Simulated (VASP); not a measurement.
# A VASP study of BaZnAsF (PBEsol): structure first, properties next, part 4 of 6

Wanted: the relaxed cell of BaZnAsF and its properties. The start is a computed cell from the Materials Project.

VASP 6.6.1, plane waves and PAW; the level of theory is named at each step.

So far, gap on the k-mesh (eV): step 2 (full relaxation (PBEsol)) 0.197; step 4 (single point with fields (PBEsol)) 0.197; step 6 (total and projected DOS (PBEsol)) 0.206. The relaxed cell has a = 4.212, c = 9.469 Å (conventional setting).

### 7. Optical spectrum (PBEsol)

Level of this step: PBEsol; plane waves and PAW (Ba_sv, Zn, As, F) (VASP).

LOPTICS sums transitions from filled to empty bands. NBANDS is raised for it.

INCAR

```
SYSTEM = BaZnAsF
PREC = Accurate
ENCUT = 520
EDIFF = 1E-06
NELM = 100
ISMEAR = 0
SIGMA = 0.05
LREAL = .FALSE.
ALGO = Normal
GGA = PS
NBANDS = 98
LORBIT = 11
LWAVE = .FALSE.
LCHARG = .FALSE.
KPAR = 4
LOPTICS = .TRUE.
NEDOS = 1500
CSHIFT = 0.1
```

POSCAR

```
BaZnAsF
1.0
    4.2116511688      0.0000000000      0.0000000000
    0.0000000000      4.2116511688      0.0000000000
    0.0000000000      0.0000000000      9.4694780692
Ba Zn As F
2 2 2 2
Direct
    0.0000000000      0.5000000000      0.8346019592
    0.5000000000      0.0000000000      0.1653980408
    0.5000000000      0.5000000000      0.5000000000
    0.0000000000      0.0000000000      0.5000000000
    0.0000000000      0.5000000000      0.3434521217
    0.5000000000      0.0000000000      0.6565478783
    0.5000000000      0.5000000000      0.0000000000
    0.0000000000      0.0000000000      0.0000000000
```

KPOINTS

```
Automatic mesh
0
Gamma
8 8 4
0 0 0
```

PAW data sets: Ba_sv, Zn, As and F (PBE family, release 64).

Launch:

```
mpirun -np 4 vasp_std
```

What it wrote:

```text
[... set-up lines as in an earlier step ...]
 entering main loop
       N       E                     dE             d eps       ncg     rms          rms(c)
DAV:   1     0.583911414960E+03    0.58391E+03   -0.24052E+04  8844   0.725E+02
DAV:   2     0.386407192757E+02   -0.54527E+03   -0.47759E+03  8908   0.215E+02
DAV:   3    -0.358599037698E+02   -0.74501E+02   -0.70655E+02 10164   0.797E+01
DAV:   4    -0.395264970979E+02   -0.36666E+01   -0.36135E+01 12008   0.151E+01
DAV:   5    -0.395754410525E+02   -0.48944E-01   -0.48876E-01 10648   0.178E+00    0.108E+01
DAV:   6    -0.367925726725E+02    0.27829E+01   -0.36879E+00 12170   0.180E+01    0.710E+00
DAV:   7    -0.366699746548E+02    0.12260E+00   -0.60100E-01 10448   0.314E+00    0.366E+00
DAV:   8    -0.366157944643E+02    0.54180E-01   -0.78994E-02 10966   0.123E+00    0.804E-01
DAV:   9    -0.366144367772E+02    0.13577E-02   -0.13099E-02 10536   0.433E-01    0.196E-01
DAV:  10    -0.366150153399E+02   -0.57856E-03   -0.22087E-03 10100   0.159E-01    0.960E-02
DAV:  11    -0.366152547249E+02   -0.23939E-03   -0.23721E-04 10776   0.661E-02    0.409E-02
DAV:  12    -0.366153145245E+02   -0.59800E-04   -0.65269E-05  9770   0.248E-02    0.813E-03
DAV:  13    -0.366153160383E+02   -0.15138E-05   -0.47193E-06 10488   0.582E-03    0.338E-03
DAV:  14    -0.366153160741E+02   -0.35749E-07   -0.57176E-07  8382   0.233E-03
   1 F= -.36615316E+02 E0= -.36615312E+02  d E =-.732823E-05
 optical routines
 imaginary and real dielectric function
 recalculating local potential from charge density
 direction            1
 direction            2
 direction            3
```

It took 1.7 min on 4 MPI ranks of AMD EPYC 9R45, shared host; peak memory 4.6 GiB; 6.6 min of CPU time.

Parts of OUTCAR (step 7):

```text
   k-points           NKPTS =     45   k-points in BZ     NKDIM =     45   number of bands    NBANDS=     98

   NELECT =      68.0000    total number of electrons

 E-fermi :   3.1835

 k-point     1 :       0.0000    0.0000    0.0000
  band No.  band energies     occupation
    ...
     30       0.8952      2.00000
     31       0.8952      2.00000
     32       2.3879      2.00000
     33       3.0709      1.99855
     34       3.0709      1.99855
     35       3.2771      0.00810
     36       4.4938      0.00000
     37       4.9641      0.00000
     38       5.3104      0.00000
     39       6.3942      0.00000
    ...

  Total       -0.0487427     -0.0487427      0.0153904      0.0000000      0.0000000      0.0000000
  in kB       -0.4649321     -0.4649321      0.1468010      0.0000000      0.0000000      0.0000000
  external PRESSURE =      -0.2610211 kB  Pullay stress =       0.0000000 kB

 POSITION                                       TOTAL-FORCE (eV/Angst)
 -----------------------------------------------------------------------------------
      0.00000      2.10583      7.90324        -0.000000     -0.000000      0.014605
      2.10583      0.00000      1.56623        -0.000000      0.000000     -0.014605
      2.10583      2.10583      4.73474         0.000000      0.000000      0.000000
      0.00000      0.00000      4.73474        -0.000000      0.000000      0.000000
      0.00000      2.10583      3.25231        -0.000000      0.000000      0.010018
      2.10583      0.00000      6.21717        -0.000000     -0.000000     -0.010018
      2.10583      2.10583      0.00000        -0.000000     -0.000000      0.000000
      0.00000      0.00000      0.00000        -0.000000      0.000000      0.000000
 -----------------------------------------------------------------------------------
    total drift:                                0.000000      0.000000     -0.000000

  FREE ENERGIE OF THE ION-ELECTRON SYSTEM (eV)
  ---------------------------------------------------
  free  energy   TOTEN  =       -36.6153160741 eV

  energy  without entropy=      -36.6153087458  energy(sigma->0) =      -36.61531241

 plasma frequency squared (from intraband transitions) (eV^2)
  --------------------------------------------------------------------------------------
       0.000       0.000      -0.000
       0.000       0.000       0.000
      -0.000       0.000       0.000

[... 10 parts as in an earlier step ...]

[... 6 further parts left out ...]
```

With so small a gap the low-energy part of the spectrum hangs on the few k-points near the gap and is not converged. These are independent-particle spectra without excitons or local fields, and fine structure depends on the mesh and on CSHIFT.

This step gave:

- bands: 98
- Fermi energy: 3.183 eV
- pressure: -0.02610 GPa

The imaginary dielectric function by photon energy; read off at these points:

```
photon energy (eV)     xx      zz
              0.00      0       0
              0.50  0.126  0.0357
              1.00  0.264  0.0809
              1.50  0.905   0.175
              2.00   4.49   0.309
              2.50   12.0    1.09
              3.00   19.3    3.70
              3.50   12.0    12.2
              3.57   12.0    13.1
              3.87   6.88    19.5
              4.00   7.83    17.8
              4.50   14.1    11.8
              5.00   10.1    8.82
              5.50   5.06    6.39
              6.00   2.83    5.23
              6.50   2.32    2.41
              7.00   2.85    2.30
              7.50   2.05    2.70
              8.00   1.69    2.33
              8.50   1.72    1.57
              9.00   1.79    1.84
              9.50   1.99    2.18
             10.00   2.34    2.86
             10.50   1.58    2.20
             11.00   1.20    1.60
             11.50   1.13    1.12
             12.00  0.993   0.793
             12.50  0.946   0.925
             13.00  0.742    1.01
             13.50  0.690   0.679
             14.00  0.675   0.727
             14.50  0.948   0.891
             15.00   1.56    1.65
             15.50   1.46    1.34
             16.00   1.49    1.63
             16.50   1.34    1.32
             17.00   1.76    1.65
             17.50   1.92    1.76
             18.00   1.88    1.84
             18.50   1.80    2.01
             19.00   1.41    1.45
             19.50   1.43    1.28
             20.00   1.26    1.21
             20.50  0.940   0.911
             21.00  0.614   0.674
             21.50  0.664   0.663
             22.00  0.580   0.560
             22.50  0.436   0.456
             23.00  0.387   0.466
             23.50  0.354   0.420
             24.00  0.339   0.365
             24.50  0.303   0.334
```

Table of real dielectric function by photon energy:

```
photon energy (eV)       xx       zz
               0.0     10.7     7.62
               0.5     10.7     7.71
               1.0     11.6     7.99
               1.5     13.7     8.53
               2.0     16.8     9.53
               2.5     16.9     11.7
               3.0     4.49     12.3
               3.5     3.31     16.3
               4.0     5.39     4.75
               4.5     1.88   -0.312
               5.0    -3.88    -1.63
               5.5    -3.50    -3.01
               6.0    -2.73    -2.45
               6.5    -1.58    -2.06
               7.0   -0.933   -0.783
               7.5   -0.699    0.122
               8.0   -0.429   -0.300
               8.5    0.166    0.111
               9.0    0.219    0.496
               9.5    0.334    0.716
              10.0   0.0307  -0.0357
              10.5   -0.300   -0.348
              11.0  -0.0801   -0.410
              11.5    0.145   -0.365
              12.0    0.185    0.158
              12.5    0.350    0.421
              13.0    0.466    0.484
              13.5    0.711    0.519
              14.0     1.01    0.961
              14.5     1.58     1.30
              15.0    0.998     1.12
              15.5    0.837     1.02
              16.0    0.849    0.750
              16.5    0.953    0.997
              17.0     1.04    0.984
              17.5    0.710    0.731
              18.0    0.325    0.648
              18.5  -0.0416   -0.204
              19.0  -0.0698   -0.202
              19.5  -0.0497   -0.184
              20.0   -0.368   -0.312
              20.5   -0.442   -0.343
              21.0   -0.187   -0.197
              21.5  -0.0759  -0.0287
              22.0   -0.110  -0.0871
              22.5  -0.0582  0.00637
              23.0   0.0750   0.0791
              23.5    0.124    0.109
              24.0    0.176    0.134
              24.5    0.203    0.181
```

The mean of ε2 over directions passes 5 % of its top at 1.55 eV, against a least direct gap of 0.21 eV on this mesh, so the first direct transitions are weak, forbidden or few.

### 8. Bands along the symmetry lines (PBEsol + SOC)

This step: PBEsol, spin-orbit coupling; plane waves and PAW (Ba_sv, Zn, As, F) (VASP 6.6.1).

Levels along the symmetry lines show where the bands peak and cross; KPOINTS_OPT computes them in the converged potential. Spin-orbit coupling needs spinors and the noncollinear program, where each band holds one electron.

INCAR

```
SYSTEM = BaZnAsF
PREC = Accurate
ENCUT = 520
EDIFF = 1E-06
NELM = 100
ISMEAR = 0
SIGMA = 0.05
LREAL = .FALSE.
ALGO = Normal
GGA = PS
LNONCOLLINEAR = .TRUE.
MAGMOM = 0 0 0 0 0 0 0 0 0 0 0 0 0 0 0 0 0 0 0 0 0 0 0 0
NBANDS = 84
GGA_COMPAT = .FALSE.
LASPH = .TRUE.
LSORBIT = .TRUE.
LORBIT = 11
LWAVE = .FALSE.
LCHARG = .FALSE.
KPAR = 4
```

POSCAR is that of step 7.

KPOINTS

```
Automatic mesh
0
Gamma
4 4 2
0 0 0
```

KPOINTS_OPT

```
Line mode
12
Line-mode
Reciprocal
  0.00000000   0.00000000   0.00000000 GAMMA
  0.00000000   0.50000000   0.00000000 X

  0.00000000   0.50000000   0.00000000 X
  0.50000000   0.50000000   0.00000000 M

  0.50000000   0.50000000   0.00000000 M
  0.00000000   0.00000000   0.00000000 GAMMA

  0.00000000   0.00000000   0.00000000 GAMMA
  0.00000000   0.00000000   0.50000000 Z

  0.00000000   0.00000000   0.50000000 Z
  0.00000000   0.50000000   0.50000000 R

  0.00000000   0.50000000   0.50000000 R
  0.50000000   0.50000000   0.50000000 A

  0.50000000   0.50000000   0.50000000 A
  0.00000000   0.00000000   0.50000000 Z

  0.00000000   0.50000000   0.00000000 X
  0.00000000   0.50000000   0.50000000 R

  0.50000000   0.50000000   0.00000000 M
  0.50000000   0.50000000   0.50000000 A
```

Launch:

```
mpirun -np 4 vasp_ncl
```

What it wrote:

```text
[... set-up lines as in an earlier step ...]
 entering main loop
       N       E                     dE             d eps       ncg     rms          rms(c)
DAV:   1     0.714352486639E+03    0.71435E+03   -0.29528E+04  2016   0.170E+03
DAV:   2     0.748156846108E+02   -0.63954E+03   -0.60721E+03  2160   0.431E+02
DAV:   3    -0.321851361984E+02   -0.10700E+03   -0.10472E+03  2196   0.183E+02
DAV:   4    -0.396631704649E+02   -0.74780E+01   -0.74312E+01  2548   0.449E+01
DAV:   5    -0.399217882188E+02   -0.25862E+00   -0.25828E+00  3016   0.767E+00    0.109E+01
DAV:   6    -0.369501565627E+02    0.29716E+01   -0.11801E+01  2772   0.427E+01    0.719E+00
DAV:   7    -0.369766948569E+02   -0.26538E-01   -0.27911E+00  2396   0.903E+00    0.375E+00
DAV:   8    -0.369391746428E+02    0.37520E-01   -0.20751E-01  2612   0.335E+00    0.109E+00
DAV:   9    -0.369311807829E+02    0.79939E-02   -0.48533E-02  2780   0.226E+00    0.196E-01
DAV:  10    -0.369325748010E+02   -0.13940E-02   -0.12256E-02  2396   0.491E-01    0.145E-01
DAV:  11    -0.369328417449E+02   -0.26694E-03   -0.85869E-04  2924   0.177E-01    0.589E-02
DAV:  12    -0.369329712766E+02   -0.12953E-03   -0.19619E-04  2304   0.791E-02    0.220E-02
DAV:  13    -0.369329869134E+02   -0.15637E-04   -0.47927E-05  2760   0.502E-02    0.568E-03
DAV:  14    -0.369329891926E+02   -0.22792E-05   -0.68898E-06  2244   0.132E-02    0.334E-03
DAV:  15    -0.369329890531E+02    0.13951E-06   -0.84101E-07  1576   0.951E-03
   1 F= -.36932989E+02 E0= -.36932428E+02  d E =-.112137E-02  mag=    -0.0000     0.0000    -0.0000
 Start KPOINTS_OPT (optional k-point list driver)
k-point batch [1-12\108]
       N       E                     dE             ncg
DAV:   1     0.377920011992E+04   -0.43014E+04     2016
DAV:   2    -0.355935158943E+04   -0.73386E+04     2104
DAV:   3    -0.488152924221E+04   -0.13222E+04     2252
DAV:   4    -0.498055619623E+04   -0.99027E+02     2548
DAV:   5    -0.498410317573E+04   -0.35470E+01     2984
DAV:   6    -0.498414609697E+04   -0.42921E-01     2512
DAV:   7    -0.498414779791E+04   -0.17009E-02     3024
DAV:   8    -0.498414782224E+04   -0.24325E-04     2440
DAV:   9    -0.498414782315E+04   -0.90941E-06     1848
[...]
k-point batch [97-108\108]
       N       E                     dE             ncg
DAV:   1     0.349109620558E+04   -0.23299E+05     2016
DAV:   2    -0.390829789703E+04   -0.73994E+04     2184
DAV:   3    -0.506767591140E+04   -0.11594E+04     2184
DAV:   4    -0.514428058580E+04   -0.76605E+02     2552
DAV:   5    -0.514625928714E+04   -0.19787E+01     3040
DAV:   6    -0.514627817905E+04   -0.18892E-01     2532
DAV:   7    -0.514627874569E+04   -0.56663E-03     3064
DAV:   8    -0.514627875508E+04   -0.93898E-05     2348
DAV:   9    -0.514627875532E+04   -0.23901E-06     1592
```

Elapsed: 4.9 min, on 4 MPI ranks; peak memory 3 GiB.

From OUTCAR (step 8):

```text
   k-points           NKPTS =     12   k-points in BZ     NKDIM =     12   number of bands    NBANDS=     84

   NELECT =      68.0000    total number of electrons

 E-fermi :   3.2409

 k-point     1 :       0.0000    0.0000    0.0000
  band No.  band energies     occupation
    ...
     64       2.3776      1.00000
     65       3.0073      1.00000
     66       3.0073      1.00000
     67       3.1925      0.91464
     68       3.1925      0.91464
     69       3.2780      0.14687
     70       3.2780      0.14687
     71       4.4956      0.00000
     72       4.4956      0.00000
     73       4.9730      0.00000
    ...

  Total        0.0839382      0.0839382     -0.1873288      0.0000000      0.0000000     -0.0000000
  in kB        0.8006440      0.8006440     -1.7868339      0.0000000      0.0000000     -0.0000000
  external PRESSURE =      -0.0618486 kB  Pullay stress =       0.0000000 kB

 POSITION                                       TOTAL-FORCE (eV/Angst)
 -----------------------------------------------------------------------------------
      0.00000      2.10583      7.90324        -0.000000     -0.000000     -0.032145
      2.10583      0.00000      1.56623        -0.000000      0.000000      0.032145
      2.10583      2.10583      4.73474         0.000000      0.000000      0.000000
      0.00000      0.00000      4.73474        -0.000000      0.000000      0.000000
      0.00000      2.10583      3.25231        -0.000000      0.000000     -0.025794
      2.10583      0.00000      6.21717        -0.000000     -0.000000      0.025794
      2.10583      2.10583      0.00000        -0.000000      0.000000      0.000000
      0.00000      0.00000      0.00000        -0.000000      0.000000      0.000000
 -----------------------------------------------------------------------------------
    total drift:                                0.000000     -0.000000      0.000000

  FREE ENERGIE OF THE ION-ELECTRON SYSTEM (eV)
  ---------------------------------------------------
  free  energy   TOTEN  =       -36.9329890531 eV

  energy  without entropy=      -36.9318676849  energy(sigma->0) =      -36.93242837

 Spin-Orbit-Coupling matrix elements
 Ion:    1  E_soc:     -0.3906379
 Ion:    2  E_soc:     -0.3906379
 Ion:    3  E_soc:     -0.0086996
 Ion:    4  E_soc:     -0.0086996
 Ion:    5  E_soc:     -0.0246458
 Ion:    6  E_soc:     -0.0246458
 Ion:    7  E_soc:     -0.0005508
 Ion:    8  E_soc:     -0.0005508

 magnetization (x)
# of ion       s       p       d       tot
------------------------------------------
    1        0.000   0.000   0.000   0.000
    2        0.000   0.000   0.000   0.000
    3        0.000   0.000   0.000   0.000
    4        0.000   0.000   0.000   0.000
    5        0.000   0.000   0.000   0.000
    6        0.000   0.000   0.000   0.000
    7        0.000   0.000   0.000   0.000
    8        0.000   0.000   0.000   0.000
--------------------------------------------------
tot          0.000   0.000   0.000   0.000

 magnetization (y)
# of ion       s       p       d       tot
------------------------------------------
    1        0.000   0.000  -0.000  -0.000
    2        0.000   0.000   0.000   0.000
    3        0.000   0.000   0.000   0.000
    4       -0.000   0.000   0.000  -0.000
    5        0.000  -0.000   0.000  -0.000
    6        0.000   0.000   0.000   0.000
    7        0.000  -0.000   0.000  -0.000
    8        0.000  -0.000   0.000  -0.000
--------------------------------------------------
tot          0.000  -0.000   0.000  -0.000

 magnetization (z)
# of ion       s       p       d       tot
------------------------------------------
    1        0.000   0.000  -0.000  -0.000
    2        0.000   0.000   0.000   0.000
    3        0.000   0.000   0.000   0.000
    4       -0.000   0.000  -0.000  -0.000
    5        0.000  -0.000   0.000  -0.000
    6        0.000  -0.000   0.000  -0.000
    7        0.000  -0.000   0.000  -0.000
    8        0.000   0.000   0.000   0.000
--------------------------------------------------
tot         -0.000  -0.000  -0.000  -0.000

[... 7 parts as in an earlier step ...]

[... 9 further parts left out ...]
```

LASPH is switched on together with spin-orbit coupling, so the change from the scalar run holds both.

Numbers from this step:

```yaml
scf_cycles: 15
bands: 84
irreducible_k_points: 12
free_energy_toten: -36.93 eV
energy_at_zero_smearing: -36.93 eV
fermi_energy: 3.241 eV
pressure: -0.006185 GPa
least_gap_on_mesh_and_path: 0.08540 eV
least_direct_gap_on_mesh_and_path: 0.08550 eV
```

On-site spin-orbit energy by atom:

```
atom  on-site spin-orbit energy (eV)
 Ba1                          -0.391
 Ba2                          -0.391
 Zn3                          -0.009
 Zn4                          -0.009
 As5                          -0.025
 As6                          -0.025
  F7                          -0.001
  F8                          -0.001
```

Electronic bands along the path, in eV, zero at the valence-band top; v1 is the highest filled band, c1 the lowest empty one:

```
          point     v4     v3     v2     v1    c1    c2    c3    c4
              Γ  -0.19  -0.19   0.00   0.00  0.09  0.09  1.30  1.30
0.45 of the way  -0.77  -0.77  -0.28  -0.28  1.06  1.06  2.23  2.23
              X  -1.02  -1.02  -1.02  -1.02  1.68  1.68  1.68  1.68
0.45 of the way  -1.66  -1.66  -1.65  -1.65  2.21  2.21  2.26  2.26
              M  -2.60  -2.60  -2.60  -2.60  2.09  2.09  2.09  2.09
0.45 of the way  -1.54  -1.54  -1.22  -1.22  2.32  2.32  2.45  2.45
              Γ  -0.19  -0.19   0.00   0.00  0.09  0.09  1.30  1.30
0.45 of the way  -0.20  -0.20   0.00   0.00  0.13  0.13  1.32  1.32
              Z  -0.21  -0.21  -0.01  -0.01  0.21  0.21  1.40  1.40
0.45 of the way  -0.77  -0.77  -0.31  -0.31  1.12  1.12  2.15  2.15
              R  -1.01  -1.01  -1.01  -1.01  1.77  1.77  1.77  1.77
0.55 of the way  -1.91  -1.91  -1.89  -1.89  2.48  2.48  2.53  2.53
              A  -2.60  -2.60  -2.60  -2.60  2.28  2.28  2.28  2.28
0.45 of the way  -1.54  -1.54  -1.20  -1.20  2.49  2.49  2.73  2.73
              Z  -0.21  -0.21  -0.01  -0.01  0.21  0.21  1.40  1.40
      jump to X  -1.02  -1.02  -1.02  -1.02  1.68  1.68  1.68  1.68
0.55 of the way  -1.01  -1.01  -1.01  -1.01  1.72  1.72  1.72  1.72
              R  -1.01  -1.01  -1.01  -1.01  1.77  1.77  1.77  1.77
      jump to M  -2.60  -2.60  -2.60  -2.60  2.09  2.09  2.09  2.09
0.45 of the way  -2.60  -2.60  -2.60  -2.60  2.16  2.16  2.16  2.16
              A  -2.60  -2.60  -2.60  -2.60  2.28  2.28  2.28  2.28
```

Of the projections kept (Ba, Zn, As, F), the largest for each band there; the rest of the weight can lie on other orbitals:

```
point       v4       v3       v2       v1       c1       c2       c3       c4
    Γ  As 0.73  As 0.73  As 0.73  As 0.73  Zn 0.82  Zn 0.82  Zn 0.41  Zn 0.41
    X  As 0.66  As 0.66  As 0.66  As 0.66  Zn 0.46  Zn 0.46  Zn 0.46  Zn 0.46
    M  As 0.57  As 0.57  As 0.57  As 0.57  Ba 0.43  Ba 0.43  Ba 0.43  Ba 0.43
    Γ  As 0.73  As 0.73  As 0.73  As 0.73  Zn 0.82  Zn 0.82  Zn 0.41  Zn 0.41
    Z  As 0.74  As 0.74  As 0.74  As 0.74  Zn 0.86  Zn 0.86  Zn 0.43  Zn 0.43
    R  As 0.66  As 0.66  As 0.66  As 0.66  Zn 0.50  Zn 0.50  Zn 0.50  Zn 0.50
```

The gap moves by -0.11 eV against PBEsol, which ran on another mesh.

(Continued in part 5 of 6.)

[Lines on the potential files, build, host, timing and source positions are cut from VASP's logs without a mark.]

[Logs are printed without paths, hosts, clocks, repeated set-up lines and the standing remarks that a program may print on its own settings, such as how far it seeks lower states.]

[Hosts, paths, dates, database ids (printed as entryN), source tags and the programs' standing remarks are cut or masked in the printed files.]

[In band tables of VASP the shares of atoms and orbitals are scaled to a sum of 1 inside the atoms' spheres.]
